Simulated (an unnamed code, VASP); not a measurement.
**MgSiN in VASP and in the unnamed code**

INCAR

```
SYSTEM = MgSiN
PREC = Accurate
ENCUT = 600
EDIFF = 1E-7
ISMEAR = 0
SIGMA = 0.1
LREAL = .FALSE.
LASPH = .TRUE.
NELM = 120
ALGO = Normal
ISIF = 3
LWAVE = .FALSE.
LCHARG = .FALSE.
GGA = PE
IBRION = 2
NSW = 90
EDIFFG = -0.04
GGA_COMPAT = .FALSE.
NELMIN = 4
```

KPOINTS

```
regular mesh
0
G
  6 6 6
  0 0 0
```

POSCAR

```
MgSiN
1.0
    3.3733185100      0.0000000000      0.0000000000
    0.0000000000      3.3733185100      0.0000000000
    0.0000000000      0.0000000000      3.4358674100
Mg Si N
1 1 1
Direct
    0.5000000000      0.5000000000      0.5000000000
    0.5000000000      0.5000000000      0.0000000000
    0.0000000000      0.0000000000      0.0000000000
```

Input for the unnamed code:

```yaml
crystal:
  lattice:
    - [3.37331851, 0.0, 0.0]
    - [0.0, 3.37331851, 0.0]
    - [0.0, 0.0, 3.43586741]
  atoms:
    - { symbol: Mg, position: [0.5, 0.5, 0.5] }
    - { symbol: Si, position: [0.5, 0.5, 0.0] }
    - { symbol: "N", position: [0.0, 0.0, 0.0] }
basis:
  ecutwfc: 420
kpoints:
  mp_grid: { grid: [6, 6, 6] }
hamiltonian:
  xc: pbe
scf:
  occupations: { method: gaussian, width: 0.1 }
  lower_state_search: "off"
output:
  forces: true
  stress: true
  eigenvalues: true
relax:
  adjacent_minimum: "off"
  f_tol: 0.04
  max_steps: 70
  cell: { stress_tol: 0.4 }
```

Change from the starting cell: species swapped into the DyCoC type (P4/mmm, No. 123).

Alike in both runs: task relaxation of cell and atoms; functional PBE; k mesh 6 × 6 × 6; occupations gaussian, width 0.1 eV; no spin polarisation.

|  | VASP | unnamed code |
| --- | --- | --- |
| version | VASP 6.6.1 | unnamed code |
| potentials or method | VASP PAW PBE potentials, release 64 (Mg_sv, Si, N), cutoff 600 eV | scalar-relativistic, plane waves, PAW |
| valence electrons in the cell | 19 | 19 |

```tsv
	VASP	unnamed code	unnamed code less VASP
gap on the k mesh at the Fermi level, each at its own relaxed structure (eV)	none	none	-
relaxed volume (Å³/atom)	12.41	15.12	+2.706
relaxed cell length with the largest relative difference (Å)	4.776	6.072	+1.2958
```

A gap of «none» marks a metal or a gap that the smearing closes. One of these differences is far larger than is usual between the two programs; its cause wasn't traced.

Noted on VASP's run: the cutoff is short for stress, so the pressure is rough.

Checking the settings:

A setting needs another look in the VASP run above. ENCUT = 600 eV leaves little margin over the default cutoff (ENMAX) of the Mg_sv potential. An incomplete basis shows most in the stress, where it acts as a false pressure (Pulay stress), and so also in a relaxed cell. The usual choice for stresses is about 1.3 times the largest ENMAX.

The run was repeated with this line in the INCAR, all else as before:

```
ENCUT = 650
```

|  | first run | second run |
| --- | --- | --- |
| relaxed volume per atom (Å³) | 12.41 | 12.67 |
| relaxed length of the third cell vector (Å) | 4.776 | 4.892 |

With the change the relaxed volume per atom grows by 0.26 Å³ (2.1 %). As far as this setting goes, the second run's values are the better ones. But the second run ends far from its input cell, whose plane waves it kept, so it should be relaxed again from there. The other settings and the input cell are as before, and weren't tested.

Both runs used VASP 6.6.1, the later one in a build with local bug fixes that don't change this comparison.

Launch commands:

- VASP: `mpirun -np 1 vasp_std > vasp.out`
- unnamed code: `dft run input.yaml --threads 1 --pin off --max-ram 2560MiB --backend cpu --events-out ev --progress --plain --runs-dir out`
